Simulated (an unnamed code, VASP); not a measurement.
## SnTeSe in two plane-wave programs

Aim: how closely do two programs agree when they are given the same cell, functional and k mesh? The cell is taken from a series of runs on this material, whose earlier steps may have relaxed, scaled, displaced or heated it; both programs get it as it stands.

Main program and level: unnamed code; plane waves, with VASP 6.6.1 beside it; PBE.

**1. Set-up**

The cell holds 3 atoms: 1 Sn, 1 Se and 1 Te. Cell: a = 3.993 Å, b = 3.903 Å, c = 30.000 Å, α = 90.0°, β = 90.0°, γ = 120.8°. Vacuum lies along c.

**2. The unnamed code: zone-centre phonons, PBE, pair 1**

The unnamed code runs on its PAW soft_1 files.

Second derivatives magnify differences that forces hide, and they need a tight electronic threshold.

File input.yaml:

```yaml
crystal:
  lattice:
    - [3.9926122787, 0.0, 0.0]
    - [-1.9963061393, 3.353972551, 0.0]
    - [0.0, 0.0, 30.0]
  atoms:
    - { symbol: Sn, position: [0.0013890653, 0.0027781307, 0.3355325958] }
    - { symbol: Se, position: [0.3358732252, 0.6717464504, 0.3880313633] }
    - { symbol: Te, position: [0.6627377095, 0.325475419, 0.2731027075] }
  periodic: [true, true, false]
kpoints:
  mp_grid: { grid: [12, 12, 1] }
hamiltonian:
  xc: pbe
  pseudopotentials: { kind: paw, paw: { folder: soft_1 } }
scf:
  occupations: { method: methfessel_paxton, width: 0.2 }
output:
  eigenvalues: true
phonons:
  method: dfpt
```

The run is started by

```bash
$ dft run input.yaml --threads 8 --pin off --max-ram 16384MiB --backend cpu --events-out ev --progress --plain --runs-dir out
```

Numbers of over 12 decimals in the logs are rounded to 6 here.

The log of the run:

```text
zone centre: on kpoints.mp_grid the ground state, and the responses unless they are solved on pairs of k-points, stand on 43 of the mesh's 144 k-points, reduced under 2 symmetry operations, with k and −k counted as one. Each operation leaves every solved displacement unchanged or reverses it
Engine: dft, x86_64-unknown-linux-gnu
Pseudopotentials: kind: paw
Pseudopotential: Sn, paw, valence charge 14, recommended cutoff 420 eV (normal), soft_1/Sn.paw
Pseudopotential: Se, paw, valence charge 16, recommended cutoff 420 eV (normal), soft_1/Se.paw
Pseudopotential: Te, paw, valence charge 16, recommended cutoff 420 eV (normal), soft_1/Te.paw
Functional definition: PBE
  parameter kappa = 0.804
  parameter beta = 0.066725
  exchange = pbe_x(kappa = kappa, mu = beta*pi^2/3)
  correlation = pbe_c(beta = beta)
Crystal: 3 atoms, lattice volume = 401.733 Å³
Basis set: ecut = 420 eV, 7933 PW (Γ), exchange–correlation on 54×54×432 points (8 copies of the dense FFT grid, shifted against one another)
Bands: 28, of which v1, the nominal top of the filled ones, is band 23 counted from 1 (22 counted from 0)
Symmetry: 2 space group operations
k-points: 43 of 144 (time reversal used)
Non-local potential: Sn, projectors of the file, l = 0: 2, l = 1: 2, l = 2: 2, l = 3: 1
Non-local potential: Se, projectors of the file, l = 0: 2, l = 1: 2, l = 2: 3, l = 3: 1
Non-local potential: Te, projectors of the file, l = 0: 2, l = 1: 2, l = 2: 2, l = 3: 1
PAW form: soft (Blöchl's): semilocal exchange-correlation on the pseudo side does not see the compensation charge
PAW one-centre angular grid: Sn, 590 points (default); XC on 64 Gauss nodes
PAW one-centre angular grid: Se, 590 points (default); XC on 64 Gauss nodes
PAW one-centre angular grid: Te, 590 points (default); XC on 64 Gauss nodes
Initial density: superposition of atomic densities (neutral atoms: chi_scale 0, normalization atom)
Initial wavefunctions: pseudopotential atomic-orbital guess
Functional: x = pbe(κ = 0.804, μ = 0.219515), c = pbe(β = 0.066725)
iter 1 solved again at ethr=1.80e-3 eV; its pass at ethr=3.10e-3 eV (dr2=8.26e-1 eV) is discarded
SCF iter   1: F=—  HF=-18474.120752 eV  |F-HF|=—  |Δ(HF+E_count)|=         —  Δρ=1.10e-2  dr2=8.42e-1  ethr=1.80e-3  ⟨swp⟩=1.2  Hψ=9585  notcnv=0
preconditioner: auto → LDOS  [metal: Δε(μ)=0.063 eV  Ē_g=9.056 eV  σ=0.200 eV  W_gap=0.26  n_scr=44 (ndim 8)  ℏωp=7.4 eV  f_vac=0.751  D(μ)=1.12/eV (n_scr^D=6)  β→1.0]
SCF iter   2: F=—  HF=-18474.005464 eV  |F-HF|=—  |Δ(HF+E_count)|=   1.15e-1  S|Δr|=    0.00e0  Δρ=5.48e-3  dr2=4.57e-1  ethr=1.80e-3  ⟨swp⟩=4.0  Hψ=2998  notcnv=0  defer=9
SCF iter   3: F=—  HF=-18473.945740 eV  |F-HF|=—  |Δ(HF+E_count)|=   5.97e-2  S|Δr|=    0.00e0  Δρ=1.32e-3  dr2=2.12e-2  ethr=9.95e-4  ⟨swp⟩=3.0  Hψ=2412  notcnv=0  defer=10
SCF iter   4: F=—  HF=-18473.941983 eV  |F-HF|=—  |Δ(HF+E_count)|=   3.76e-3  S|Δr|=    0.00e0  Δρ=3.77e-4  dr2=1.52e-3  ethr=4.61e-5  ⟨swp⟩=3.5  Hψ=2623  notcnv=0  defer=10
SCF iter   5: F=—  HF=-18473.941811 eV  |F-HF|=—  |Δ(HF+E_count)|=   1.72e-4  S|Δr|=    0.00e0  Δρ=9.98e-5  dr2=6.85e-5  ethr=3.31e-6  ⟨swp⟩=3.2  Hψ=2072  notcnv=0  defer=10
SCF iter   6: F=—  HF=-18473.941834 eV  |F-HF|=—  |Δ(HF+E_count)|=   2.28e-5  S|Δr|=    0.00e0  Δρ=2.84e-5  dr2=4.71e-6  ethr=1.49e-7  ⟨swp⟩=2.9  Hψ=2399  notcnv=0  defer=10
SCF iter   7: F=—  HF=-18473.941839 eV  |F-HF|=—  |Δ(HF+E_count)|=   5.41e-6  S|Δr|=    0.00e0  Δρ=8.32e-6  dr2=3.19e-7  ethr=1.02e-8  ⟨swp⟩=4.0  Hψ=2765  notcnv=0  defer=10
SCF iter   8: F=—  HF=-18473.941885 eV  |F-HF|=—  |Δ(HF+E_count)|=   4.57e-5  S|Δr|=    0.00e0  Δρ=1.91e-6  dr2=1.70e-8  ethr=6.94e-10  ⟨swp⟩=2.9  Hψ=1838  notcnv=0  defer=10
SCF iter   9: F=—  HF=-18473.941885 eV  |F-HF|=—  |Δ(HF+E_count)|=   5.60e-8  S|Δr|=    0.00e0  Δρ=5.63e-7  dr2=9.14e-10  ethr=3.69e-11  ⟨swp⟩=3.0  Hψ=2452  notcnv=0  defer=10
SCF iter  10: F=—  HF=-18473.941885 eV  |F-HF|=—  |Δ(HF+E_count)|=   2.14e-8  S|Δr|=    0.00e0  Δρ=1.67e-7  dr2=8.52e-11  ethr=1.99e-12  ⟨swp⟩=3.2  Hψ=2549  notcnv=0  defer=10
SCF iter  11: F=—  HF=-18473.941885 eV  |F-HF|=—  |Δ(HF+E_count)|=   3.64e-9  S|Δr|=    0.00e0  Δρ=5.42e-8  dr2=1.17e-11  ethr=1.00e-12  ⟨swp⟩=16.9  Hψ=8790  notcnv=0
SCF iter  12: F=-18473.941885 eV  HF=-18473.941885 eV  |F-HF|=2.55e-11  |Δ(HF+E_count)|=  6.15e-10  S|Δr|=    0.00e0  Δρ=8.01e-9  dr2=1.89e-13  ethr=1.00e-12  ⟨swp⟩=8.5  Hψ=6408  notcnv=0
SCF 1 converged in 12 iterations: F = -18473.941885 eV  dr2 = 1.89e-13
  greatest PAW one-centre occupation: 1.000 electrons in one spin orbital (limit 2), on the Se atom at site 1 (counted from 0), in its partial waves of l = 2
DFPT response loops at Γ: preconditioner auto → none (partly filled bands, converged f_vac=0.756); β = 0.50; Broyden in place of MSR1
SCF converged after 12 iterations
Stability not checked: this state was not tested for a lower state beside it, because cold or Methfessel-Paxton smearing, or corrected tetrahedra, fill the levels in a way that the test cannot read (fill_not_monotonic; see scf.lower_state_search)
Free energy (F): -18473.941885 eV
Harris-Foulkes:  -18473.941885 eV  (|F-HF|=2.55e-11)
Internal energy: -18473.941375 eV  (E = F + TS)
E sigma→0 (E₀):  -18473.941757 eV
Entropy (-TS):   -0.000511 eV (-0.170 meV/atom)
Fermi energy:    -5.089361 eV
--- Per-component energies (eV) ---
  E_band       = -1373.264582
  E_kinetic    = 449.866031
  E_local      = -87595.918506  (includes V_loc(G=0)·N_el)
  E_nonlocal   = -143.364688
  E_hartree    = 43548.448569
  E_xc         = -332.058784
  E_vxc        = -270.772883  (∫ρ·V_xc dr)
  E_paw        = -11172.259310  (= ΣΔE_a)
  E_vpaw       = -909.971696  (= ΣTr[D̂ρ^β])
  E_aug_tail   = 0.000007  (compensation charges beyond the density's cutoff)
  E_ewald      = 36771.345305
  E_smearing   = -0.000511  (= −TS)
  E_closure    = -0.000000  (closes the sum)
  Σ components = -18473.941885   (vs F -18473.941885, Δ=0.00e0)
--- Band table (eV; the first three rows and the last of 43) ---
  k-point 0: bands = [... 19 lower, -6.3482, -6.1986, -5.0528, -4.8405, -4.3714, -2.2909, -1.5369 (-1.5368°), -1.3474, ... 1 higher]
  k-point 1: bands = [... 19 lower, -6.7095, -6.4947, -5.4437, -5.1126, -3.9767, -2.0765 (-2.0765°), -1.3808 (-1.3808°), -1.3556, ... 1 higher]
  k-point 2: bands = [... 19 lower, -6.8766, -6.8409, -6.4068, -5.2784, -3.7827, -2.1613, -1.0422 (-1.0421°), -0.7939, ... 1 higher]
  k-point 42: bands = [... 19 lower, -8.7908, -8.0560, -6.9329, -6.1629, -4.1745, -1.5771, -0.6516, -0.0062, ... 1 higher]
  ° read free of the cell's end (the report's vacuum.weakly_bound_levels)
--- Phonons (Γ-DFPT): 9 representative perturbations + reference, on 43 of 144 k-points (Σ response iterations 33) ---
  k mesh reduced under 2 symmetry operations, with k and −k counted as one. Each operation leaves every solved displacement unchanged or reverses it
  ASR residual: 1.410e-4 → 0.000e0 eV/Å²; symmetrization residual: 2.517e-5 eV/Å²
  ASR residual per site (eV/Å²): 1.41e-4 4.29e-5 2.50e-5
  Γ frequencies (cm⁻¹): 0.00 0.00 0.00 74.72 81.35 118.23 125.19 131.10 212.56
  non-analytic LO–TO correction: not included (Born effective charges unavailable; polar crystals: no LO–TO splitting at Γ)
```

Wall time 52 s (8 threads of AMD EPYC 7B13 (Zen 3), shared host); peak memory 2.2 GiB.

In the SCF lines HF is the Harris–Foulkes energy and dr2 the Hartree energy of the density residual, in eV; the loop may stop once dr2 is under the threshold and the program's other checks hold. Hψ counts applications of the Hamiltonian.

(Continued in part 2 of 3.)

[Lines on the potential files, build, host, timing and source positions are cut from VASP's logs without a mark.]

[Logs are printed without paths, hosts, clocks, repeated set-up lines and the standing remarks that a program may print on its own settings, such as how far it seeks lower states.]

[Hosts, paths, dates, database ids (printed as entryN), source tags and the programs' standing remarks are cut or masked in the printed files.]

[VASP runs that did not converge can be left out without a line of their own.]
